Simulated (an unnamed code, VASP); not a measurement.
# Cross-check of Mo2N between VASP and the unnamed code

Aim: how closely do two programs agree when they are given the same cell, functional and k mesh? The cell is taken from a series of runs on this material, whose earlier steps may have relaxed, scaled, displaced or heated it; both programs get it as it stands.

Calculated with the unnamed code; plane waves, with VASP 6.6.1 beside it; PBE.

## Step 1: The structure

The cell holds 3 atoms: 1 N and 2 Mo. Cell: a = 2.801 Å, b = 2.822 Å, c = 28.600 Å, α = 90.0°, β = 90.0°, γ = 119.8°. Vacuum lies along c.

As a file:

```
N Mo
1.0
     2.80115    0.00000    0.00000
    -1.40057    2.45012    0.00000
     0.00000    0.00000   28.60000
N Mo
1 2
Direct
  0.00000 0.00000 0.34965
  0.33172 0.66345 0.39770
  0.66828 0.33655 0.30160
```

## Step 2: VASP: zone-centre phonons, PBE

Second derivatives magnify differences that forces hide, and they need a tight electronic threshold.

Lines of VASP's logs that name or quote its potential files are left out.

The input, INCAR:

```
SYSTEM = Mo2N
PREC = Accurate
ENCUT = 600
EDIFF = 1E-08
NELM = 120
ISMEAR = 1
SIGMA = 0.2
LREAL = .FALSE.
ALGO = Normal
GGA = PE
NBANDS = 22
LASPH = .TRUE.
LORBIT = 11
LWAVE = .FALSE.
LCHARG = .FALSE.
ISIF = 2
LDIPOL = .TRUE.
IDIPOL = 3
DIPOL = 0.5 0.5 0.35
LVHAR = .TRUE.
IBRION = 8
GGA_COMPAT = .FALSE.
NELMDL = -8
KPAR = 2
```

The input, POSCAR:

```
Mo2N
1.0
    2.8011454422      0.0000000000      0.0000000000
   -1.4005727211      2.4501217438      0.0000000000
    0.0000000000      0.0000000000     28.6000000000
N Mo
1 2
Direct
    0.0000000000      0.0000000000      0.3496503497
    0.3317233329      0.6634466658      0.3976977423
    0.6682766671      0.3365533342      0.3016029570
```

The input, KPOINTS:

```
Automatic mesh
0
Gamma
18 18 1
0 0 0
```

The projector-augmented-wave data sets are N and Mo_sv (PBE family, release 64).

Command:

```console
mpirun -np 2 vasp_std
```

Numbers of over 12 decimals in the logs are rounded to 6 here.

Output:

```text
[banner, memory and clock lines left out]
running    2 mpi-ranks, on    1 nodes
 distrk:  each k-point on    1 cores,    2 groups
 distr:  one band on    1 cores,    1 groups

 POSCAR found type information on POSCAR N Mo
 POSCAR found :  2 types and       3 ions
 LDA part: xc-table for (Slater+PW92), standard interpolation
 POSCAR, INCAR and KPOINTS ok, starting setup
 FFT: planning ... GRIDC
 FFT: planning ... GRID_SOFT
 FFT: planning ... GRID
 WAVECAR not read
 entering main loop
       N       E                     dE             d eps       ncg     rms          rms(c)
DAV:   1     0.315961676039E+03    0.31596E+03   -0.19775E+04  5332   0.135E+03
DAV:   2    -0.111561895750E+02   -0.32712E+03   -0.31584E+03  5070   0.357E+02
DAV:   3    -0.310552145377E+02   -0.19899E+02   -0.18881E+02  5088   0.783E+01
DAV:   4    -0.318052151358E+02   -0.75000E+00   -0.72694E+00  5014   0.136E+01
DAV:   5    -0.318299724548E+02   -0.24757E-01   -0.24616E-01  5070   0.203E+00
DAV:   6    -0.318310117926E+02   -0.10393E-02   -0.10387E-02  5336   0.319E-01
DAV:   7    -0.318310258658E+02   -0.14073E-04   -0.14071E-04  5086   0.349E-02
DAV:   8    -0.318310261991E+02   -0.33334E-06   -0.33328E-06  5240   0.489E-03    0.292E+01
DAV:   9    -0.285506831027E+02    0.32803E+01   -0.22459E+01  4734   0.322E+01    0.835E+00
DAV:  10    -0.281933358854E+02    0.35735E+00   -0.37850E+00  4638   0.121E+01    0.664E+00
DAV:  11    -0.280394833251E+02    0.15385E+00   -0.79223E-01  4616   0.654E+00    0.541E-01
DAV:  12    -0.280370074999E+02    0.24758E-02   -0.36867E-02  4554   0.159E+00    0.247E-01
DAV:  13    -0.280363134759E+02    0.69402E-03   -0.22626E-03  5264   0.367E-01    0.825E-02
DAV:  14    -0.280360848360E+02    0.22864E-03   -0.36202E-04  4968   0.128E-01    0.410E-02
[...]
DAV:  22    -0.280362464892E+02   -0.94109E-05   -0.44426E-07  3672   0.168E-03    0.329E-04
DAV:  23    -0.280362519224E+02   -0.54332E-05   -0.18897E-07  3574   0.113E-03    0.214E-04
DAV:  24    -0.280362543106E+02   -0.23883E-05   -0.80467E-08  3516   0.613E-04    0.870E-05
DAV:  25    -0.280362552723E+02   -0.96163E-06   -0.33369E-08  3080   0.362E-04    0.413E-05
DAV:  26    -0.280362553696E+02   -0.97311E-07   -0.19703E-09  2840   0.147E-04    0.229E-05
DAV:  27    -0.280362554118E+02   -0.42253E-07   -0.42373E-10  2572   0.810E-05    0.110E-05
DAV:  28    -0.280362554241E+02   -0.12234E-07   -0.12652E-10  2608   0.516E-05    0.435E-06
DAV:  29    -0.280362554257E+02   -0.16603E-08    0.21370E-10  2200   0.221E-05
   1 F= -.28036255E+02 E0= -.28035271E+02  d E =-.295406E-02
 Linear response reoptimize wavefunctions to high precision
DAV:   1    -0.280362554266E+02   -0.88357E-09    0.24399E-10  2452   0.139E-05
DAV:   2    -0.280362554266E+02   -0.10914E-10    0.26205E-10  2164   0.527E-06
 Linear response DOF=           6
 Linear response progress:
  Degree of freedom:   1/  6
       N       E                     dE             d eps       ncg     rms          rms(c)
RMM:   1    -0.238574364155E+00   -0.23857E+00    0.40960E-02  8494   0.233E+00
RMM:   2    -0.225063448613E+00    0.13511E-01   -0.19823E-02  6345   0.593E-01    0.267E-01
RMM:   3    -0.226285079805E+00   -0.12216E-02   -0.32978E-03  6867   0.206E-01    0.142E-01
RMM:   4    -0.227878028219E+00   -0.15929E-02   -0.71339E-04  6616   0.130E-01    0.271E-02
RMM:   5    -0.227927447361E+00   -0.49419E-04   -0.61520E-05  7581   0.342E-02    0.654E-03
RMM:   6    -0.227880891356E+00    0.46556E-04   -0.53626E-06  7310   0.840E-03    0.210E-03
RMM:   7    -0.227877013854E+00    0.38775E-05   -0.60476E-07  7066   0.272E-03    0.719E-04
RMM:   8    -0.227880878577E+00   -0.38647E-05   -0.32244E-07  7818   0.111E-03    0.277E-04
RMM:   9    -0.227884172587E+00   -0.32940E-05   -0.52584E-08  7364   0.412E-04    0.687E-05
RMM:  10    -0.227883562557E+00    0.61003E-06   -0.34115E-10  7833   0.126E-04    0.184E-05
RMM:  11    -0.227883523533E+00    0.39024E-07   -0.20368E-08  7816   0.432E-05    0.695E-06
RMM:  12    -0.227883479160E+00    0.44374E-07   -0.10783E-08  7456   0.167E-05    0.377E-06
RMM:  13    -0.227883486135E+00   -0.69752E-08   -0.61292E-09  6776   0.102E-05    0.192E-06
 first order change of Fermi-energy  -0.31322E-01
 force on displaced ion       1 direction 1 :  -2.487   0.000   0.000
 Linear response progress:
  Degree of freedom:   2/  6
[...]
RMM:   9    -0.267992694935E+00   -0.25955E-04   -0.38169E-06  7354   0.476E-03    0.200E-03
RMM:  10    -0.268007055418E+00   -0.14360E-04   -0.31876E-06  6527   0.268E-03    0.876E-04
RMM:  11    -0.268015852166E+00   -0.87967E-05   -0.20459E-06  6619   0.222E-03    0.427E-04
RMM:  12    -0.268016296060E+00   -0.44389E-06   -0.30905E-07  7213   0.953E-04    0.280E-04
RMM:  13    -0.268013224967E+00    0.30711E-05   -0.65933E-07  7221   0.917E-04    0.257E-04
RMM:  14    -0.268009806834E+00    0.34181E-05   -0.27609E-07  7365   0.477E-04    0.118E-04
RMM:  15    -0.268008485176E+00    0.13217E-05   -0.10068E-07  7200   0.361E-04    0.461E-05
RMM:  16    -0.268007814611E+00    0.67056E-06    0.28345E-08  7297   0.185E-04    0.217E-05
RMM:  17    -0.268007570732E+00    0.24388E-06   -0.29098E-08  7199   0.144E-04    0.192E-05
RMM:  18    -0.268007609793E+00   -0.39061E-07   -0.12345E-08  7109   0.690E-05    0.128E-05
[...]
RMM:   6    -0.529972339557E+00    0.18904E-03   -0.38459E-04 14071   0.574E-02    0.733E-03
RMM:   7    -0.530097432903E+00   -0.12509E-03   -0.34540E-04 14899   0.254E-02    0.320E-03
RMM:   8    -0.530151892892E+00   -0.54460E-04   -0.23855E-04 15584   0.111E-02    0.164E-03
RMM:   9    -0.530193481299E+00   -0.41588E-04   -0.15547E-04 15228   0.639E-03    0.300E-04
RMM:  10    -0.530192329691E+00    0.11516E-05   -0.91271E-05 16332   0.338E-03    0.182E-04
RMM:  11    -0.530193725223E+00   -0.13955E-05   -0.61528E-05 15794   0.207E-03    0.111E-04
RMM:  12    -0.530194388503E+00   -0.66328E-06   -0.39865E-05 15794   0.136E-03    0.321E-05
RMM:  13    -0.530194111820E+00    0.27668E-06   -0.26320E-05 15890   0.850E-04    0.525E-05
RMM:  14    -0.530194295683E+00   -0.18386E-06   -0.17004E-05 16916   0.556E-04    0.671E-05
[...]
RMM:  21    -0.530196365183E+00    0.58566E-06   -0.94027E-07 13608   0.832E-05    0.456E-06
RMM:  22    -0.530196331406E+00    0.33777E-07   -0.77178E-07 16820   0.391E-05    0.619E-06
RMM:  23    -0.530196401767E+00   -0.70361E-07   -0.57495E-07 13476   0.256E-05    0.307E-06
RMM:  24    -0.530196408397E+00   -0.66294E-08   -0.38064E-07 14025   0.172E-05    0.185E-06
RMM:  25    -0.530196469535E+00   -0.61138E-07   -0.26359E-07 13759   0.149E-05    0.955E-07
RMM:  26    -0.530196457872E+00    0.11664E-07   -0.17362E-07 11497   0.908E-06    0.281E-07
RMM:  27    -0.530196448122E+00    0.97497E-08   -0.12996E-07  9187   0.695E-06    0.676E-07
RMM:  28    -0.530196448079E+00    0.43188E-10   -0.95212E-08  7507   0.540E-06    0.768E-07
 first order change of Fermi-energy   0.15340E-01
 force on displaced ion       2 direction 1 :  -3.438   0.025  -0.064
 Linear response progress:
  Degree of freedom:   5/  6
       N       E                     dE             d eps       ncg     rms          rms(c)
RMM:   1    -0.736590250644E+00   -0.73659E+00    0.37186E+00  4199   0.206E+01
RMM:   2    -0.535812913725E+00    0.20078E+00   -0.30219E-01  5818   0.383E+00    0.204E-01
RMM:   3    -0.533981928123E+00    0.18310E-02   -0.12285E-02  7854   0.631E-01    0.113E-01
[... 3 lines left out ...]
RMM:   7    -0.532355574790E+00   -0.11114E-03   -0.46278E-05  7800   0.195E-02    0.324E-03
RMM:   8    -0.532419547597E+00   -0.63973E-04   -0.68119E-06  7984   0.964E-03    0.153E-03
RMM:   9    -0.532441761182E+00   -0.22214E-04   -0.95160E-06  8723   0.466E-03    0.412E-04
RMM:  10    -0.532441154622E+00    0.60656E-06   -0.73044E-06  8522   0.234E-03    0.180E-04
RMM:  11    -0.532443583600E+00   -0.24290E-05   -0.58854E-06  8506   0.142E-03    0.108E-04
RMM:  12    -0.532444195779E+00   -0.61218E-06   -0.33512E-06  8327   0.929E-04    0.402E-05
RMM:  13    -0.532444088020E+00    0.10776E-06   -0.23439E-06  9312   0.571E-04    0.286E-05
RMM:  14    -0.532444647081E+00   -0.55906E-06   -0.16958E-06  8336   0.382E-04    0.190E-05
RMM:  15    -0.532444990521E+00   -0.34344E-06   -0.13259E-06  8518   0.257E-04    0.112E-05
RMM:  16    -0.532445213754E+00   -0.22323E-06   -0.70222E-07  8900   0.174E-04    0.743E-06
RMM:  17    -0.532445467711E+00   -0.25396E-06   -0.55415E-07  8241   0.127E-04    0.396E-06
RMM:  18    -0.532445345563E+00    0.12215E-06   -0.38986E-07  7471   0.829E-05    0.623E-06
RMM:  19    -0.532445375073E+00   -0.29510E-07   -0.29527E-07  8733   0.549E-05    0.671E-06
RMM:  20    -0.532445368105E+00    0.69689E-08   -0.21560E-07  6166   0.379E-05    0.913E-06
RMM:  21    -0.532445495683E+00   -0.12758E-06   -0.20408E-07  8737   0.357E-05    0.320E-06
RMM:  22    -0.532445539299E+00   -0.43615E-07   -0.13787E-07  8365   0.242E-05    0.226E-06
RMM:  23    -0.532445570292E+00   -0.30994E-07   -0.85760E-08  8714   0.170E-05    0.307E-06
RMM:  24    -0.532445575557E+00   -0.52642E-08   -0.50235E-08  7120   0.114E-05    0.304E-06
 first order change of Fermi-energy   0.27727E-02
 force on displaced ion       2 direction 2 :  -0.000  -3.341   0.235
 Linear response progress:
  Degree of freedom:   6/  6
       N       E                     dE             d eps       ncg     rms          rms(c)
RMM:   1    -0.120612023928E+01   -0.12061E+01    0.37599E+00  5202   0.206E+01
RMM:   2    -0.103212547780E+01    0.17399E+00   -0.68305E-01  5872   0.413E+00    0.227E+00
RMM:   3    -0.457041091430E+01   -0.35383E+01   -0.27940E+00  8102   0.647E+00    0.107E+01
RMM:   4    -0.789521482900E+00    0.37809E+01   -0.14933E+00  8438   0.513E+00    0.622E-01
RMM:   5    -0.779087881926E+00    0.10434E-01   -0.60379E-02  7964   0.109E+00    0.180E-01
RMM:   6    -0.780020104487E+00   -0.93222E-03   -0.79614E-03  8570   0.361E-01    0.654E-02
RMM:   7    -0.780479521188E+00   -0.45942E-03   -0.17656E-03  8413   0.141E-01    0.415E-02
RMM:   8    -0.780640229634E+00   -0.16071E-03   -0.29595E-04  8573   0.714E-02    0.160E-02
RMM:   9    -0.780730618286E+00   -0.90389E-04   -0.18933E-04  8174   0.336E-02    0.866E-03
RMM:  10    -0.780878109785E+00   -0.14749E-03   -0.12502E-04  7735   0.211E-02    0.452E-03
RMM:  11    -0.780915211933E+00   -0.37102E-04   -0.37844E-05  8535   0.116E-02    0.186E-03
RMM:  12    -0.780951177490E+00   -0.35966E-04   -0.41192E-05  7480   0.831E-03    0.108E-03
RMM:  13    -0.780959069235E+00   -0.78917E-05   -0.17365E-05  8192   0.481E-03    0.581E-04
RMM:  14    -0.780946012326E+00    0.13057E-04   -0.13961E-05  7722   0.310E-03    0.683E-04
[...]
RMM:  22    -0.780916723840E+00   -0.12059E-05   -0.33161E-07  8091   0.110E-04    0.162E-05
RMM:  23    -0.780917790699E+00   -0.10669E-05   -0.12816E-07  7673   0.871E-05    0.108E-05
RMM:  24    -0.780918156467E+00   -0.36577E-06   -0.12845E-07  7590   0.624E-05    0.190E-06
RMM:  25    -0.780918279408E+00   -0.12294E-06   -0.43165E-08  7144   0.365E-05    0.259E-06
RMM:  26    -0.780918258543E+00    0.20865E-07   -0.60728E-08  7454   0.211E-05    0.186E-06
RMM:  27    -0.780918219849E+00    0.38694E-07   -0.12451E-08  7404   0.147E-05    0.150E-06
RMM:  28    -0.780918184439E+00    0.35410E-07   -0.26380E-08  7759   0.111E-05    0.462E-07
RMM:  29    -0.780918182649E+00    0.17900E-08   -0.44435E-09  5372   0.756E-06    0.212E-07
 first order change of Fermi-energy  -0.50222E+00
 force on displaced ion       2 direction 3 :  -0.000  -0.008 -42.374
 Linear response finished
```

Parts of OUTCAR (step 2):

```text
ion  position               nearest neighbor table
   1  0.000  0.000  0.350-   2 2.13   2 2.13   3 2.13   3 2.13   2 2.13   3 2.13
   2  0.332  0.663  0.398-   1 2.13   1 2.13   1 2.13   3 3.19   3 3.19   3 3.21
   3  0.668  0.337  0.302-   1 2.13   1 2.13   1 2.13   2 3.19   2 3.19   2 3.21

  LATTYP: Found a base centered orthorhombic cell.
 ALAT       =     2.8011454422
 B/A-ratio  =     1.7493713157
 C/A-ratio  =    10.2101088966

 Subroutine GETGRP returns: Found  4 space group operations
 (whereof  2 operations were pure point group operations)

The static configuration has the point symmetry C_1h.
 The point group associated with its full space group is C_2h.

 Found     91 irreducible k-points:

   k-points           NKPTS =     91   k-points in BZ     NKDIM =     91   number of bands    NBANDS=     22

   dimension x,y,z NGX =    24 NGY =   24 NGZ =  240
   dimension x,y,z NGXF=    48 NGYF=   48 NGZF=  480

   ENCUT  =  600.0 eV  44.10 Ry    6.64 a.u.   5.59  5.64 57.12*2*pi/ulx,y,z

   NELECT =      33.0000    total number of electrons

 k-points in reciprocal lattice and weights: Automatic mesh
   0.00000000  0.00000000  0.00000000       0.003
   0.05555556  0.00000000  0.00000000       0.012
   0.11111111  0.00000000  0.00000000       0.012
   0.16666667  0.00000000  0.00000000       0.012
   0.22222222  0.00000000  0.00000000       0.012
   0.27777778  0.00000000  0.00000000       0.012
   0.33333333  0.00000000  0.00000000       0.012
   0.38888889  0.00000000  0.00000000       0.012
   0.44444444  0.00000000  0.00000000       0.012
[...]
0.11111111  0.44444444  0.00000000       0.006
   0.00000000  0.50000000  0.00000000       0.003

 dipolmoment           0.000000      0.000000     -0.000000 electrons x Angstroem

 average (electrostatic) potential at core
       1 -72.3498       2 -83.9195       3 -83.9195

  Total       -0.0161140     -0.2165546      0.0573825      0.0000000     -0.0004904      0.0000000
  in kB       -0.1315295     -1.7676192      0.4683821      0.0000000     -0.0040032      0.0000000
  external PRESSURE =      -0.4769222 kB  Pullay stress =       0.0000000 kB

  energy-cutoff  :      600.00
  volume of cell :      196.29
      direct lattice vectors                 reciprocal lattice vectors
     2.801145442  0.000000000  0.000000000     0.356996815  0.204071492  0.000000000
    -1.400572721  2.450121744  0.000000000     0.000000000  0.408142984  0.000000000
     0.000000000  0.000000000 28.600000000     0.000000000  0.000000000  0.034965035

 POSITION                                       TOTAL-FORCE (eV/Angst)
 -----------------------------------------------------------------------------------
      0.00000      0.00000     10.00000         0.000000      0.000000      0.000000
     -0.00000      1.62553     11.37416         0.000000     -0.000056      0.043764
      1.40057      0.82460      8.62584        -0.000000      0.000056     -0.043764
 -----------------------------------------------------------------------------------
    total drift:                                0.000000     -0.000003     -0.000035

 Eigenvectors and eigenvalues of the dynamical matrix
 ----------------------------------------------------

   1 f  =   20.166407 THz   126.709273 2PiTHz  672.678937 cm-1    83.401521 meV
             X         Y         Z           dx          dy          dz
      0.000000  0.000000 10.000000     0.000000    0.001410   -0.549583
     -0.000000  1.625525 11.374155     0.000000   -0.000104    0.590744
      1.400573  0.824597  8.625845    -0.000000   -0.000104    0.590744

   2 f  =    7.650736 THz    48.070995 2PiTHz  255.201097 cm-1    31.640889 meV
             X         Y         Z           dx          dy          dz
      0.000000  0.000000 10.000000     0.000000    0.966271   -0.003676
     -0.000000  1.625525 11.374155     0.000000   -0.182057   -0.002895
      1.400573  0.824597  8.625845    -0.000000   -0.182057   -0.002895

   3 f  =    6.825911 THz    42.888462 2PiTHz  227.687873 cm-1    28.229686 meV
             X         Y         Z           dx          dy          dz
      0.000000  0.000000 10.000000     0.965208   -0.000000   -0.000000
     -0.000000  1.625525 11.374155    -0.184897    0.000000    0.000000
      1.400573  0.824597  8.625845    -0.184897   -0.000000   -0.000000

   4 f  =    5.342025 THz    33.564936 2PiTHz  178.190788 cm-1    22.092832 meV
             X         Y         Z           dx          dy          dz
      0.000000  0.000000 10.000000    -0.000000    0.000000    0.000000
     -0.000000  1.625525 11.374155     0.000000   -0.036236    0.706178
      1.400573  0.824597  8.625845    -0.000000    0.036236   -0.706178

   5 f  =    3.785239 THz    23.783361 2PiTHz  126.261999 cm-1    15.654486 meV
             X         Y         Z           dx          dy          dz
      0.000000  0.000000 10.000000    -0.000000   -0.000000   -0.000000
     -0.000000  1.625525 11.374155     0.707107    0.000000   -0.000000
      1.400573  0.824597  8.625845    -0.707107   -0.000000    0.000000

   6 f  =    3.619730 THz    22.743437 2PiTHz  120.741211 cm-1    14.969996 meV
             X         Y         Z           dx          dy          dz
      0.000000  0.000000 10.000000    -0.000000   -0.000000   -0.000000
     -0.000000  1.625525 11.374155    -0.000000    0.706178    0.036236
      1.400573  0.824597  8.625845     0.000000   -0.706178   -0.036236

   7 f/i=    0.004992 THz     0.031363 2PiTHz    0.166501 cm-1     0.020643 meV
             X         Y         Z           dx          dy          dz
      0.000000  0.000000 10.000000     0.261484    0.000000   -0.000000
     -0.000000  1.625525 11.374155     0.682505    0.000000   -0.000000
      1.400573  0.824597  8.625845     0.682505    0.000000   -0.000000

   8 f/i=    0.026205 THz     0.164649 2PiTHz    0.874094 cm-1     0.108374 meV
             X         Y         Z           dx          dy          dz
      0.000000  0.000000 10.000000     0.000000   -0.257470    0.000073
     -0.000000  1.625525 11.374155     0.000000   -0.683268    0.000221
      1.400573  0.824597  8.625845     0.000000   -0.683268    0.000221

   9 f/i=   17.870585 THz   112.284197 2PiTHz  596.098553 cm-1    73.906768 meV
             X         Y         Z           dx          dy          dz
      0.000000  0.000000 10.000000     0.000000    0.005201    0.835431
     -0.000000  1.625525 11.374155     0.000000   -0.000810    0.388605
      1.400573  0.824597  8.625845     0.000000   -0.000810    0.388605

 ELASTIC MODULI CONTR FROM IONIC RELAXATION (kBar)
 Direction    XX          YY          ZZ          XY          YZ          ZX
 --------------------------------------------------------------------------------
 XX        -397.2897   -329.5681   -313.5562      0.0000     54.8622     -0.0000
 YY        -329.5681   -495.9659   -335.1374      0.0000    -61.7739     -0.0000
 ZZ        -313.5562   -335.1374   -272.7628      0.0000      7.1341     -0.0000
 XY           0.0000      0.0000      0.0000    -24.9390     -0.0000     55.6142
 YZ          54.8622    -61.7739      7.1341     -0.0000    -59.2884      0.0000
 ZX          -0.0000     -0.0000     -0.0000     55.6142      0.0000   -124.0204
 --------------------------------------------------------------------------------

 vacuum level on the upper side and lower side of the slab         3.348         3.348
```

This run has no spin polarisation, so a moment on Mo, if there is one, isn't seen. Its electron count is odd, so without a moment it is a metal by construction. Energies printed during the response cycles are not total energies of the cell.

## A fault in the set-up: the dipole correction in a response run

The input of VASP's phonon run in step 2 combines linear response (IBRION = 8) with the dipole correction (LDIPOL). VASP doesn't warn of that, but in this version the combination can spoil the modes that move atoms along the normal. The modes show it: a free slab can be moved in any direction at no cost, so three of them must be zero, yet only two lie within 10 cm⁻¹ of zero.

The rerun leaves the dipole correction out. Changes to INCAR:

```diff
-LDIPOL = .TRUE.
-IDIPOL = 3
-DIPOL = 0.5 0.5 0.35
-LVHAR = .TRUE.
-KPAR = 2
+KPAR = 16
```

KPAR shares the k points among the ranks. The runs of the test:

| run | LDIPOL |
| --- | --- |
| first run | on |
| rerun | off |
| finite displacements | on |

The modes in cm⁻¹, with imaginary ones negative and each column sorted, so that a row need not be the same vibration throughout:

| no. | first run | rerun | finite displacements |
| --- | --- | --- | --- |
| 1 | -596.1 | -5.4 | -0.2 |
| 2 | -0.9 | -0.2 | -0.2 |
| 3 | -0.2 | -0.2 | 0.0 |
| 4 | 120.7 | 120.7 | 120.1 |
| 5 | 126.3 | 126.3 | 126.0 |
| 6 | 178.2 | 179.2 | 177.4 |
| 7 | 227.7 | 227.7 | 225.3 |
| 8 | 255.2 | 255.2 | 242.0 |
| 9 | 672.7 | 602.4 | 602.5 |

Finite displacements (IBRION = 6) are an independent check, and do work with the dipole correction. Row by row, the rerun and that check differ most at no. 1 (-5.4 against -0.2 cm⁻¹) and no. 8 (255.2 against 242.0 cm⁻¹). Where the two methods differ, the frequency stays in doubt. The first run was on 2 MPI ranks of Intel Xeon Platinum 8488C (Sapphire Rapids), shared host. The new runs used another build of VASP 6.6.1, on 16 MPI ranks of AMD EPYC (Zen 3) in a virtual machine, shared host.

Row by row, the first run and the rerun differ most at no. 1 (-596.1 against -5.4 cm⁻¹) and no. 9 (672.7 against 602.4 cm⁻¹). The new values replace the first ones. The other numbers above are still those of the first settings.

(Part 1 of 2 ends here.)

[Lines on the potential files, build, host, timing and source positions are cut from VASP's logs without a mark.]

[Logs are printed without paths, hosts, clocks, repeated set-up lines and the standing remarks that a program may print on its own settings, such as how far it seeks lower states.]

[Hosts, paths, dates, database ids (printed as entryN), source tags and the programs' standing remarks are cut or masked in the printed files.]

[VASP runs that did not converge can be left out without a line of their own.]
